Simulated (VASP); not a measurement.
# Al9N in VASP: relaxation of the atoms with PBE

Aim: the relaxation of the atoms of Al9N with PBE.

Everything below comes from runs of VASP 6.6.1. Logs are shortened: lines on timing, memory, paths and dates and some standing lists are left out, and cuts for length are marked.

### 1 The cell of the first run

The cell holds a slab with vacuum, 10 atoms: a = 2.854 Å, b = 2.854 Å, c = 34.261 Å, α = 90.00°, β = 90.00°, γ = 120.00°.

### 2 Relaxation of the atoms, PBE

The input, INCAR:

```
SYSTEM = Al9N
PREC = Accurate
ENCUT = 520
EDIFF = 1E-6
ISMEAR = 0
SIGMA = 0.1
LREAL = .False.
LASPH = .True.
NELM = 60
ALGO = Normal
ISIF = 2
LWAVE = .False.
LCHARG = .False.
LDIPOL = .True.
IDIPOL = 3
DIPOL = 0.5 0.5 0.422
GGA = PE
IBRION = 2
NSW = 36
EDIFFG = -0.025
KPAR = 4
```

The input, KPOINTS:

```
Automatic mesh
0
Gamma
  9 9 1
  0 0 0
```

The input, POSCAR:

```
Al9N
1.0
    2.8535431553      0.0000000000      0.0000000000
   -1.4267715776      2.4712408633      0.0000000000
    0.0000000000      0.0000000000     34.2605581613
Al N
9 1
Selective dynamics
Direct
    0.3333333333      0.6666666667      0.1167523302  F F F
    0.0000000000      0.0000000000      0.1852090271  F F F
    0.6666666667      0.3333333333      0.2536657239  F F F
    0.0000000000      0.0000000000      0.3221224208  F F F
    0.3333333333      0.6666666667      0.3899858396  F F F
    0.0000000000      0.0000000000      0.4578168550  F F F
    0.6666666667      0.3333333333      0.5268325041  F F F
    0.0000000000      0.0000000000      0.5950901740  F F F
    0.3333333333      0.6666666667      0.6643370506  F F F
    0.3333333333      1.0000000000      0.7109282300  F F T
```

Potentials or basis: VASP PAW PBE potentials, release 64 (Al, N).

Started as:

```bash
> cat potpaw_PBE.64/Al/POTCAR potpaw_PBE.64/N/POTCAR > POTCAR
> mpirun -np 4 vasp_std > vasp.out
```

OUTCAR:

```text
SYSTEM = Al9N
   PREC = Accurate
   ENCUT = 520
   EDIFF = 1E-6
   ISMEAR = 0
   LREAL = .False.
   LASPH = .True.
   NELM = 60
   ISIF = 2
   GGA = PE
   IBRION = 2
   NSW = 36
   EDIFFG = -0.025

 ion  position               nearest neighbor table
   1  0.333  0.667  0.117-   2 2.87   2 2.87   2 2.87
   2  0.000  0.000  0.185-   3 2.87   3 2.87   3 2.87   1 2.87   1 2.87   1 2.87
   3  0.667  0.333  0.254-   2 2.87   2 2.87   2 2.87   4 2.87   4 2.87   4 2.87
   4  0.000  0.000  0.322-   5 2.85   5 2.85   5 2.85   3 2.87   3 2.87   3 2.87
   5  0.333  0.667  0.390-   6 2.85   6 2.85   6 2.85   4 2.85   4 2.85   4 2.85
   6  0.000  0.000  0.458-   5 2.85   5 2.85   5 2.85   7 2.88   7 2.88   7 2.88
   7  0.667  0.333  0.527-   8 2.86   8 2.86   8 2.86   6 2.88   6 2.88   6 2.88
   8  0.000  0.000  0.595-   7 2.86   7 2.86   7 2.86   9 2.89   9 2.89   9 2.89
   9  0.333  0.667  0.664-  10 1.86  10 2.48   8 2.89   8 2.89   8 2.89
  10  0.333  0.000  0.711-   9 1.86   9 2.48

  LATTYP: Found a hexagonal cell.
 ALAT       =     2.8535431553
 C/A-ratio  =    12.0063220693

  Lattice vectors:

 A1 = (   2.8535431553,   0.0000000000,   0.0000000000)
 A2 = (  -1.4267715776,   2.4712408633,   0.0000000000)
 A3 = (   0.0000000000,   0.0000000000,  34.2605581613)

Analysis of symmetry for initial positions (statically):
=====================================================================
 Subroutine PRICEL returns:
 Original cell was already a primitive cell.

 Routine SETGRP: Setting up the symmetry group for a
 hexagonal supercell.

 Subroutine GETGRP returns: Found  1 space group operations
 (whereof  1 operations were pure point group operations)
 out of a pool of 24 trial point group operations.

The static configuration has the point symmetry C_1 .

Analysis of symmetry for dynamics (positions and initial velocities):
=====================================================================
 Subroutine PRICEL returns:
 Original cell was already a primitive cell.

 Routine SETGRP: Setting up the symmetry group for a
 hexagonal supercell.

 Subroutine GETGRP returns: Found  1 space group operations
 (whereof  1 operations were pure point group operations)
 out of a pool of 24 trial point group operations.

The dynamic configuration has the point symmetry C_1 .
[... 138 lines left out ...]
   TEBEG  =    0.0;   TEEND  =   0.0 temperature during run
   PSTRESS=    0.0 pullay stress
   NELECT =      32.0000    total number of electrons
   NUPDOWN=      -1.0000    fix difference up-down
   EMIN   =  10.00;   EMAX   =-10.00  energy-range for DOS
   EFERMI =   0.00;   METHOD = LEGACY
   ISMEAR =     0;   SIGMA  =   0.10  broadening in eV -4-tet -1-fermi 0-gaus
   EFERMI_NEDOS =   21; number of points for ismear=-14 and -15
   IALGO  =     38    algorithm
   IMIX   =      4    mixing-type and parameters
     AMIX     =   0.40;   BMIX     =  1.00
     AMIX_MAG =   1.60;   BMIX_MAG =  1.00
  volume/ion in A,a.u.               =      24.16       163.04
  Fermi-wavevector in a.u.,A,eV,Ry     =   0.834501  1.576978  9.474986  0.696392
  Thomas-Fermi vector in A             =   1.947903
   LORBIT       =      0    0 simple, 1 ext, 2 COOP (PROOUT), +10 PAW based schemes
   GGA     = PE    functional components
   LHFCALC =     F    Hartree Fock is set to
   AEXX    =    0.0000 exact exchange contribution
   IVDW    =     0    specifies the selected vdW correction
   LEPSILON=     F    determine dielectric tensor
   LRPA    =     F    only Hartree local field effects (RPA)
 conjugate gradient relaxation of ions
 non-spin polarized calculation
 Gauss-broadening in eV      SIGMA  =   0.10
  energy-cutoff  :      520.00
  volume of cell :      241.60
 maximum number of plane-waves:      6547
 NGX is ok and might be reduce to    24
   NGX = 11   NGY = 11   NGZ =127

--------------------------------------- Ionic step        1  -------------------------------------------

 number of electron      31.9999999 magnetization

 Free energy of the ion-electron system (eV)
  ---------------------------------------------------
  ext. energy  EPLUGINS =         0.00000000
  ---------------------------------------------------
  free energy    TOTEN  =       -38.31368019 eV

  energy without entropy =      -38.28244987  energy(sigma->0) =      -38.29806503

------------------------ aborting loop because EDIFF is reached ----------------------------------------

  FORCE on cell =-STRESS in cart. coord.  units (eV):
  Direction    XX          YY          ZZ          XY          YZ          ZX
  --------------------------------------------------------------------------------------
  -------------------------------------------------------------------------------------
  Total       -1.3320247     -1.6507172     -2.3865349      0.1652711      1.4389255     -0.6388000
  in kB       -8.8334208    -10.9468536    -15.8264831      1.0960076      9.5423409     -4.2362497
  external PRESSURE =     -11.8689192 kB  Pullay stress =       0.0000000 kB
[... 119 lines left out ...]
--------------------------------------- Ionic step        4  -------------------------------------------

 number of electron      31.9999999 magnetization

 dipolmoment           0.000000      0.000000      0.164745 electrons x Angstroem

 Free energy of the ion-electron system (eV)
  ---------------------------------------------------
  ext. energy  EPLUGINS =         0.00000000
  ---------------------------------------------------
  free energy    TOTEN  =       -38.41929921 eV

  energy without entropy =      -38.38402986  energy(sigma->0) =      -38.40166454

 E-fermi :   2.7218     XC(G=0):  -7.1125

 val. band max:        2.7198634655   @ k =  -0.4444   0.3333   0.0000
 cond. band min:       2.7306627073   @ k =   0.4444   0.1111   0.0000
 fundamental gap:      0.0107992418
 Fermi energy:         2.7217885032

 k-point     1 :       0.0000    0.0000    0.0000
  band No.  band energies     occupation
      1     -11.6544      2.00000
      2      -8.3353      2.00000
      3      -8.0570      2.00000
      4      -7.6727      2.00000
      5      -7.0769      2.00000
      6      -6.3367      2.00000
[... 589 lines left out ...]
     21       4.3830      0.00000
     22       4.7273      0.00000

 [... further k-points ...]

------------------------ aborting loop because EDIFF is reached ----------------------------------------

 vacuum level on the upper side and lower side of the slab       (xc-potential included)         1.965        -2.234

  FORCE on cell =-STRESS in cart. coord.  units (eV):
  Direction    XX          YY          ZZ          XY          YZ          ZX
  --------------------------------------------------------------------------------------
  -------------------------------------------------------------------------------------
  Total       -0.9906798     -0.5918247      0.4489080     -0.4433723      3.0955477     -1.6137534
  in kB       -6.5697664     -3.9247295      2.9769668     -2.9402564     20.5283542    -10.7017256
  external PRESSURE =      -2.5058431 kB  Pullay stress =       0.0000000 kB
[... 25 lines left out ...]
  FREE ENERGIE OF THE ION-ELECTRON SYSTEM (eV)
  ---------------------------------------------------
  free  energy   TOTEN  =       -38.4192992096 eV

  energy  without entropy=      -38.3840298608  energy(sigma->0) =      -38.40166454

 reached required accuracy - stopping structural energy minimisation

 vacuum level on the upper side and lower side of the slab        10.920         6.655
```

CONTCAR:

```text
Al9N
   1.00000000000000
     2.8535431553000001    0.0000000000000000    0.0000000000000000
    -1.4267715776000001    2.4712408632999998    0.0000000000000000
     0.0000000000000000    0.0000000000000000   34.2605581612999970
  Al              N
     9     1
Selective dynamics
Direct
     0.3333333332999970    0.6666666667000030    0.1167523302000006   F   F   F
     0.0000000000000000    0.0000000000000000    0.1852090271000009   F   F   F
     0.6666666667000030    0.3333333332999970    0.2536657238999993   F   F   F
     0.0000000000000000    0.0000000000000000    0.3221224207999995   F   F   F
     0.3333333332999970    0.6666666667000030    0.3899858396000013   F   F   F
     0.0000000000000000    0.0000000000000000    0.4578168549999972   F   F   F
     0.6666666667000030    0.3333333332999970    0.5268325040999997   F   F   F
     0.0000000000000000    0.0000000000000000    0.5950901739999992   F   F   F
     0.3333333332999970    0.6666666667000030    0.6643370505999968   F   F   F
     0.3333333332999970    0.0000000000000000    0.7071281109358618   F   F   T

  0.00000000E+00  0.00000000E+00  0.00000000E+00
  0.00000000E+00  0.00000000E+00  0.00000000E+00
  0.00000000E+00  0.00000000E+00  0.00000000E+00
  0.00000000E+00  0.00000000E+00  0.00000000E+00
  0.00000000E+00  0.00000000E+00  0.00000000E+00
  0.00000000E+00  0.00000000E+00  0.00000000E+00
  0.00000000E+00  0.00000000E+00  0.00000000E+00
  0.00000000E+00  0.00000000E+00  0.00000000E+00
  0.00000000E+00  0.00000000E+00  0.00000000E+00
  0.00000000E+00  0.00000000E+00  0.00000000E+00
```

Run time: 8.5 min. Hardware: 4 MPI ranks of Intel Xeon Platinum 8259CL at 2.50GHz (Skylake/Cascade Lake), shared host; peak memory 0.52 GiB.

Results:

- Free energy: -38.4193 eV
- Energy gained by relaxing: 10.6 meV/atom
- Ionic steps: 4

The path:
```csv
step,energy change (eV),largest force on free atoms (eV/Å),pressure (GPa)
1,0.0000,1.4904,-1.19
2,-0.0823,0.7660,-0.71
3,-0.1056,0.0367,-0.22
4,-0.1056,0.0028,-0.25
```

Final structure:
```yaml
crystal:
  lattice:
    - [2.85354, 0.00000, 0.00000]
    - [-1.42677, 2.47124, 0.00000]
    - [0.00000, 0.00000, 34.26056]
  atoms:
    - { symbol: Al, position: [0.33333, 0.66667, 0.11675] }
    - { symbol: Al, position: [0.00000, 0.00000, 0.18521] }
    - { symbol: Al, position: [0.66667, 0.33333, 0.25367] }
    - { symbol: Al, position: [0.00000, 0.00000, 0.32212] }
    - { symbol: Al, position: [0.33333, 0.66667, 0.38999] }
    - { symbol: Al, position: [0.00000, 0.00000, 0.45782] }
    - { symbol: Al, position: [0.66667, 0.33333, 0.52683] }
    - { symbol: Al, position: [0.00000, 0.00000, 0.59509] }
    - { symbol: Al, position: [0.33333, 0.66667, 0.66434] }
    - { symbol: N, position: [0.33333, 0.00000, 0.70713] }
```

Levels at points of the mesh, in eV from the Fermi level:
```
           k point  band 12  band 13  band 14  band 15  band 16  band 17  band 18  band 19
(0.00, 0.00, 0.00)    -2.37    -1.12     0.20     0.89     1.24     1.81     3.18     4.22
```

Caveat: the highest band isn't always empty, so the run may have too few bands.

A second look at the settings:

The output of the VASP run above holds a warning:

```
Your highest band is occupied at some k-points! Unless you are
performing a calculation for an insulator or semiconductor, without
unoccupied bands, you have included TOO FEW BANDS!! Please increase
the parameter NBANDS in file INCAR to ensure that the highest band
is unoccupied at all k-points. It is always recommended to include
a few unoccupied bands to accelerate the convergence of
molecular-dynamics runs (even for insulators or semiconductors),
since the presence of unoccupied bands improves wavefunction
prediction and helps to suppress 'band-crossings'.
```

With 22 bands the highest one wasn't always empty. A run without an empty band can't tell whether further states should be occupied, and if they should, its results are off.

So the calculation was run again with this line in the INCAR, all else as before:

```
NBANDS = 31
```

The warning no longer appears.

|  | first run | second run |
| --- | --- | --- |
| energy per atom, σ → 0 (eV) | -3.8402 | -3.8402 |
| pressure (GPa) | -0.25 | -0.24 |

Here the values hardly move, which could only be known by checking.

Both runs used VASP 6.6.1, the later one in a build with local bug fixes. The second took 20 min on one core of an Intel Xeon 6975P-C, on a shared host.
